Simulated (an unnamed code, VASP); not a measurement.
# HfO2: VASP beside the unnamed code, part 3 of 3

Wanted: the spread between two codes on one cell, functional and k mesh. The cell is taken from a series of runs on this material, whose earlier steps may have relaxed, scaled, displaced or heated it; both programs get it as it stands.

VASP 6.6.1 and the unnamed code.

So far: VASP: zone-centre phonons, PBE, pair 1; the unnamed code: zone-centre phonons, PBE, pair 1; Comparison; VASP: zone-centre phonons, PBE, pair 2; the unnamed code: zone-centre phonons, PBE, pair 2; Side by side.

## 8. VASP: zone-centre phonons, PBE, pair 3

Level of this step: PBE; plane waves and PAW (Hf_pv, O) (VASP).

Second derivatives magnify differences that forces hide, and they need a tight electronic threshold.

The input, INCAR:

```
SYSTEM = HfO2
PREC = Accurate
ENCUT = 600
EDIFF = 1E-08
NELM = 120
ISMEAR = 0
SIGMA = 0.01
LREAL = .FALSE.
ALGO = Normal
GGA = PE
NBANDS = 17
LASPH = .TRUE.
LORBIT = 11
LWAVE = .FALSE.
LCHARG = .FALSE.
ISIF = 2
LDIPOL = .TRUE.
IDIPOL = 3
DIPOL = 0.5 0.5 0.353
LVHAR = .TRUE.
IBRION = 8
GGA_COMPAT = .FALSE.
EFERMI = MIDGAP
NELMDL = -8
KPAR = 2
```

The input, POSCAR:

```
HfO2
1.0
    3.1873356129      0.0000000000      0.0000000000
   -1.5936678064      2.8166465420      0.0000000000
    0.0000000000      0.0000000000     28.3080000000
Hf O
1 2
Direct
    0.0000000000      0.0000000000      0.3532570298
    0.3322885153      0.6645770306      0.3880682507
    0.6677114847      0.3354229694      0.3184458089
```

The input, KPOINTS:

```
Automatic mesh
0
Gamma
9 9 1
0 0 0
```

Potentials, in the order of the species: Hf_pv and O (PBE family, release 64).

The run is started by

```
$ mpirun -np 2 vasp_std
```

Numbers of over 12 decimals in the logs are rounded to 6 here.

The log of the run:

```text
[... set-up lines as in an earlier step ...]
 entering main loop
       N       E                     dE             d eps       ncg     rms          rms(c)
DAV:   1     0.153929513503E+03    0.15393E+03   -0.10603E+04  1050   0.106E+03
DAV:   2    -0.118304146250E+02   -0.16576E+03   -0.15887E+03  1137   0.224E+02
DAV:   3    -0.348398195019E+02   -0.23009E+02   -0.22943E+02   985   0.868E+01
DAV:   4    -0.352898444344E+02   -0.45002E+00   -0.44898E+00  1288   0.133E+01
[...]
DAV:  28    -0.298286039504E+02   -0.18723E-07    0.84073E-11   928   0.450E-05    0.124E-05
DAV:  29    -0.298286039622E+02   -0.11774E-07    0.12974E-10   739   0.379E-05    0.678E-06
DAV:  30    -0.298286039663E+02   -0.41377E-08    0.20059E-10   861   0.175E-05
   1 F= -.29828604E+02 E0= -.29828604E+02  d E =0.000000E+00
 Linear response reoptimize wavefunctions to high precision
DAV:   1    -0.298286039668E+02   -0.49977E-09    0.18924E-10   823   0.104E-05
DAV:   2    -0.298286039668E+02    0.43656E-10    0.18723E-10   883   0.224E-06
 Linear response DOF=           6
 Linear response progress:
[...]
RMM:   9    -0.363739960217E+00   -0.22089E-05   -0.23212E-08  1625   0.653E-04    0.767E-04
RMM:  10    -0.363743054984E+00   -0.30948E-05   -0.98365E-09  1592   0.448E-04    0.209E-04
RMM:  11    -0.363743050505E+00    0.44792E-08   -0.64553E-09  1623   0.229E-04    0.113E-04
 first order change of Fermi-energy   0.78899E-01
 force on displaced ion       2 direction 2 :  -0.000  -9.084   0.365
 Linear response progress:
  Degree of freedom:   6/  6
       N       E                     dE             d eps       ncg     rms          rms(c)
RMM:   1    -0.399737148395E+00   -0.39974E+00    0.28395E-01  2089   0.394E+00
RMM:   2    -0.384634591065E+00    0.15103E-01   -0.10546E-02  1490   0.713E-01    0.772E-01
RMM:   3    -0.385166390452E+00   -0.53180E-03   -0.43874E-03  1455   0.341E-01    0.477E-01
RMM:   4    -0.386294006186E+00   -0.11276E-02   -0.19195E-03  1510   0.245E-01    0.131E-01
[...]
RMM:  25    -0.386088662192E+00   -0.13058E-07   -0.84169E-09  1564   0.147E-04    0.715E-07
RMM:  26    -0.386088669286E+00   -0.70940E-08   -0.14278E-07  1520   0.147E-04    0.222E-07
RMM:  27    -0.386088671575E+00   -0.22887E-08    0.70540E-09  1485   0.147E-04    0.554E-08
 first order change of Fermi-energy  -0.29835E+01
 force on displaced ion       2 direction 3 :   0.000   0.421 -14.333
 Linear response finished
```

From OUTCAR (step 8):

```text
  Total        1.0966377     -0.4206821     -0.5112086     -0.0000000      0.0135056      0.0000000
  in kB        6.9136026     -2.6521328     -3.2228450     -0.0000000      0.0851443      0.0000000
  external PRESSURE =       0.3462083 kB  Pullay stress =       0.0000000 kB

 POSITION                                       TOTAL-FORCE (eV/Angst)
 -----------------------------------------------------------------------------------
      0.00000      0.00000     10.00000         0.000000      0.000000      0.000000
      0.00000      1.87188     10.98544         0.000000      0.006652     -0.215987
      1.59367      0.94477      9.01456        -0.000000     -0.006652      0.215987
 -----------------------------------------------------------------------------------
    total drift:                                0.000000      0.000001     -0.000018

[... 1 part as in an earlier step ...]

[... 1 further part left out ...]
```

## 9. The unnamed code: zone-centre phonons, PBE, pair 3

The same cell, functional and mesh now go to the unnamed code, which takes its cutoff from its data sets.

The cell is taken from a series of runs on this material, whose earlier steps may have relaxed, scaled, displaced or heated it; both programs get it as it stands.

The input, input.yaml:

```yaml
crystal:
  lattice:
    - [3.1873356129, 0.0, 0.0]
    - [-1.5936678064, 2.816646542, 0.0]
    - [0.0, 0.0, 28.308]
  atoms:
    - { symbol: Hf, position: [0.0, 0.0, 0.3532570298] }
    - { symbol: O, position: [0.3322885153, 0.6645770306, 0.3880682507] }
    - { symbol: O, position: [0.6677114847, 0.3354229694, 0.3184458089] }
  periodic: [true, true, false]
kpoints:
  mp_grid: { grid: [9, 9, 1] }
hamiltonian:
  xc: pbe
  pseudopotentials: { kind: paw, paw: { folder: soft_1 } }
scf:
  occupations: { method: fixed }
output:
  eigenvalues: true
phonons:
  method: dfpt
```

The run is started by

```
$ dft run input.yaml --threads 4 --pin off --max-ram 16384MiB --backend cpu --events-out ev --progress --plain --runs-dir out
```

The log of the run:

```text
[...]
Crystal: 3 atoms, lattice volume = 254.138 Å³
Basis set: ecut = 420 eV, 5043 PW (Γ), exchange–correlation on 48×48×384 points (8 copies of the dense FFT grid, shifted against one another)
Bands: 23, of which v1, the nominal top of the filled ones, is band 19 counted from 1 (18 counted from 0)
Symmetry: 4 space group operations
[...]
k-point 2: bands = [... 15 lower, -10.7762, -9.5173, -8.5875, -8.0643, -2.8979, -1.7201, -1.4929, -0.2298]
  k-point 24: bands = [... 15 lower, -10.3568, -9.4527, -9.1898, -8.0981, -2.4092, -2.1399, -0.8686, 1.2865]
[...]
ASR residual: 9.549e-5 → 0.000e0 eV/Å²; symmetrization residual: 4.990e-6 eV/Å²
[...]
ASR residual per site (eV/Å²): 7.47e-5 9.55e-5 9.30e-5
  Γ frequencies (cm⁻¹): 0.00 0.00 0.00 262.21 281.85 504.38 517.26 533.63 547.36
[...]
[key lines of the parts left out:]
SCF converged after 11 iterations
Free energy (F): -16861.822812 eV
Fermi energy:    -7.948250 eV
```

Wall time 49 s (4 threads of Arm Neoverse V1, shared host); peak memory 0.94 GiB.

## 10. Side by side

What differs besides the data sets and the points named for the pairs above, as far as they apply: the data sets hold 38 valence electrons in the unnamed code (on its PAW soft_1 files) and 22 in VASP. Total energies have different zeros and are not compared.

The two programs side by side:

| quantity | unnamed code | VASP | difference |
| --- | --- | --- | --- |
| frequency 1 of the sorted lists (cm⁻¹) | 0.0 | -42.7 | +42.7 |

That frequency is where the two lists differ most. Here are all the zone-centre modes by rising frequency (cm⁻¹; imaginary ones negative). Three are rigid translations and should lie at zero:

| program | modes |
| --- | --- |
| unnamed code | 0.0, 0.0, 0.0, 262.2, 281.9, 504.4, 517.3, 533.6, 547.4 |
| VASP | -42.7, -0.1, 0.0, 260.1, 280.3, 492.3, 500.5, 513.9, 546.9 |

Not compared: the zone-centre modes one by one (VASP has an acoustic mode far from zero). Where the cell holds vacuum, a pressure given here is an average over it and none of the material.

## 11. Summary of results

```
difference in frequency 1 of the sorted lists (zone-centre phonons, PBE, pair 1) : 43 cm⁻¹
difference in frequency 1 of the sorted lists (zone-centre phonons, PBE, pair 2) : 42 cm⁻¹
difference in frequency 1 of the sorted lists (zone-centre phonons, PBE, pair 3) : 43 cm⁻¹
```

The difference in frequency 1 of the sorted lists is 43 cm⁻¹ (zone-centre phonons, PBE, pair 1). The data sets hold unlike numbers of valence electrons (38 in the unnamed code and 22 in VASP), so part of the differences may come from the potentials. What causes the difference of the zone-centre phonons, PBE, pair 1 pair stays open here. What causes the difference of the zone-centre phonons, PBE, pair 2 pair stays open here. What causes the difference of the zone-centre phonons, PBE, pair 3 pair stays open here. Such differences can come from data sets, numerical settings and the points named under the comparisons, not from the functional's error against experiment.

## Rerun: the dipole correction in a response run

Steps 2 and 5, named below, aren't in this part.

The input of VASP's phonon run in step 8 combines linear response (IBRION = 8) with the dipole correction (LDIPOL). VASP doesn't warn of that, but in this version the combination can spoil the modes that move atoms along the normal. The modes show it: a free slab can be moved in any direction at no cost, so three of them must be zero, yet only two lie within 10 cm⁻¹ of zero.

The rerun leaves the dipole correction out. Changes to INCAR:

```diff
-LDIPOL = .TRUE.
-IDIPOL = 3
-DIPOL = 0.5 0.5 0.353
-LVHAR = .TRUE.
-KPAR = 2
+KPAR = 8
```

KPAR shares the k points among the ranks. The runs of the test:

| run | LDIPOL |
| --- | --- |
| first run | on |
| rerun | off |
| finite displacements | on |

The modes in cm⁻¹, with imaginary ones negative and each column sorted, so that a row need not be the same vibration throughout:

| no. | first run | rerun | finite displacements | unnamed code, unchanged |
| --- | --- | --- | --- | --- |
| 1 | -42.7 | -0.2 | 0.0 | 0.0 |
| 2 | -0.1 | 0.0 | 0.0 | 0.0 |
| 3 | 0.0 | 0.0 | 0.0 | 0.0 |
| 4 | 260.1 | 260.4 | 260.2 | 262.2 |
| 5 | 280.3 | 280.3 | 280.4 | 281.9 |
| 6 | 492.3 | 500.5 | 500.5 | 504.4 |
| 7 | 500.5 | 513.9 | 513.8 | 517.3 |
| 8 | 513.9 | 528.5 | 534.7 | 533.6 |
| 9 | 546.9 | 545.6 | 545.7 | 547.4 |

Finite displacements (IBRION = 6) are an independent check, and do work with the dipole correction. Row by row, the rerun and that check differ by at most 6.2 cm⁻¹. The first run was on 2 MPI ranks of Intel Xeon Platinum 8488C (Sapphire Rapids), shared host. The new runs used another build of VASP 6.6.1, on 8 MPI ranks of AMD EPYC (Zen 3) in a virtual machine, shared host.

Other runs of this study shared this setting, and were rerun too (modes are numbered from the lowest):

| run | quantity | first | rerun |
| --- | --- | --- | --- |
| PBE phonon run, first cell vector 3.252 Å (step 2) | mode 1 (cm⁻¹) | -42.7 | -0.3 |
|  | mode 7 (cm⁻¹) | 499.9 | 519.9 |
| PBE phonon run, first cell vector 3.220 Å (step 5) | mode 1 (cm⁻¹) | -42.4 | -0.1 |
|  | mode 8 (cm⁻¹) | 507.5 | 528.1 |

Row by row, the first run and the rerun differ most at no. 1 (-42.7 against -0.2 cm⁻¹), no. 7 (500.5 against 513.9 cm⁻¹) and no. 8 (513.9 against 528.5 cm⁻¹). Row by row, the rerun and the unnamed code differ by at most 5.2 cm⁻¹. These values supersede the first ones. Other numbers and conclusions above still rest on the first settings, and may be off too.

[Lines on the potential files, build, host, timing and source positions are cut from VASP's logs without a mark.]

[Logs are printed without paths, hosts, clocks, repeated set-up lines and the standing remarks that a program may print on its own settings, such as how far it seeks lower states.]

[Hosts, paths, dates, database ids (printed as entryN), source tags and the programs' standing remarks are cut or masked in the printed files.]

[VASP runs that did not converge can be left out without a line of their own.]
